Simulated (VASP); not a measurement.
Input of a VASP 6.6.1 run:

Contents of POSCAR:

```
WS2
1.0
    3.1835163552      0.0000000000      0.0000000000
   -1.5917581776      2.7570060369      0.0000000000
    0.0000000000      0.0000000000     16.9505778900
W S
1 2
Direct
    0.0000000000      0.0000000000      0.0000000000
    0.3333333333      0.6666666667      0.0920005100
    0.3333333333      0.6666666667      0.9079994900
```

Contents of INCAR.step1:

```
ALGO = Normal
EDIFF = 1E-8
ENCUT = 500
GGA = PE
ISMEAR = 0
LASPH = T
LCHARG = F
LREAL = F
LWAVE = T
NELM = 100
PREC = Accurate
SIGMA = 0.01
```

Contents of INCAR.step2:

```
ALGO = Exact
EDIFF = 1E-8
ENCUT = 500
GGA = PE
ISMEAR = 0
ISTART = 1
LASPH = T
LCHARG = F
LOPTICS = T
LREAL = F
LWAVE = T
NBANDS = 457
NELM = 1
PREC = Accurate
SIGMA = 0.01
```

Contents of INCAR.step3:

```
ALGO = EVGW0
EDIFF = 1E-8
ENCUT = 500
ENCUTGW = 120.0
GGA = PE
ISMEAR = 0
ISTART = 1
LASPH = T
LCHARG = F
LREAL = F
LWAVE = F
NBANDS = 457
NBANDSGW = 21
NELMGW = 1
NOMEGA = 48
PREC = Accurate
PRECFOCK = Fast
SIGMA = 0.01
```

KPOINTS

```
k-points
0
Gamma
  6 6 2
```

Potentials or basis: VASP PAW PBE potentials, release 64 (W_sv_GW, S_GW).

Run with:

```bash
$ cat potpaw_PBE.64/W_sv_GW/POTCAR potpaw_PBE.64/S_GW/POTCAR > POTCAR
$ cp INCAR.step1 INCAR
$ mpirun -np 1 vasp_std > vasp.out
$ cp INCAR.step2 INCAR
$ mpirun -np 1 vasp_std > vasp.out
$ cp INCAR.step3 INCAR
$ mpirun -np 1 vasp_std > vasp.out
```

Task: Predict the quasiparticle gap.

Result: 3.07 eV.

Task: What does it give for the least direct quasiparticle gap?

Result: 3.07 eV.

Task: Estimate the band gap of the starting levels on the mesh.

Result: 1.79 eV.

Caveat: the k points lie up to 0.38 Å⁻¹ apart; screening cutoff and mesh are small and nothing is extrapolated, so the quasiparticle values aren't converged; spin-orbit coupling is left out, which moves the levels of the heavy elements.

A closer look at the VASP input:

There is a warning in the output of the VASP run above:

```
Automatic setting of frequency mesh for GW failed. Frequency mesh
properly not suitable for determining QP energies. Consider
increasing number of kpoints.
```

The frequency grid, with NOMEGA = 48 and OMEGAMAX left to VASP, is too coarse for a Kohn–Sham gap of 1.79 eV. By default VASP stretches the grid to reach the deepest valence level, and W_sv_GW holds deep semicore states, so few points are left for the transitions near the gap. The warning speaks of k-points, but it appears when OMEGAMAX/NOMEGA is more than about half the Kohn–Sham gap, and a denser frequency grid ends it on the same k mesh.

The run was repeated with these lines in the INCAR, and nothing else changed:

```
NOMEGA = 96
OMEGAMAX = 30
```

The warning no longer appears. A third run, with NOMEGA = 192, tests whether that is enough.

|  | first run | second run | third run |
| --- | --- | --- | --- |
| quasiparticle gap (eV) | 3.07 | 2.81 | 2.79 |

The coarse grid made the gap 0.26 eV wider than the second run's. Refining further moves it by only 0.02 eV, so about 2.79 eV is the value to keep from these settings. The k mesh, the bands and the response cutoff are unchanged, so this says nothing about their convergence.

All runs used VASP 6.6.1, the later ones in a build with local bug fixes that don't change this comparison. The second took 68 min on one core of an Intel Xeon 6975P-C, on a shared host.
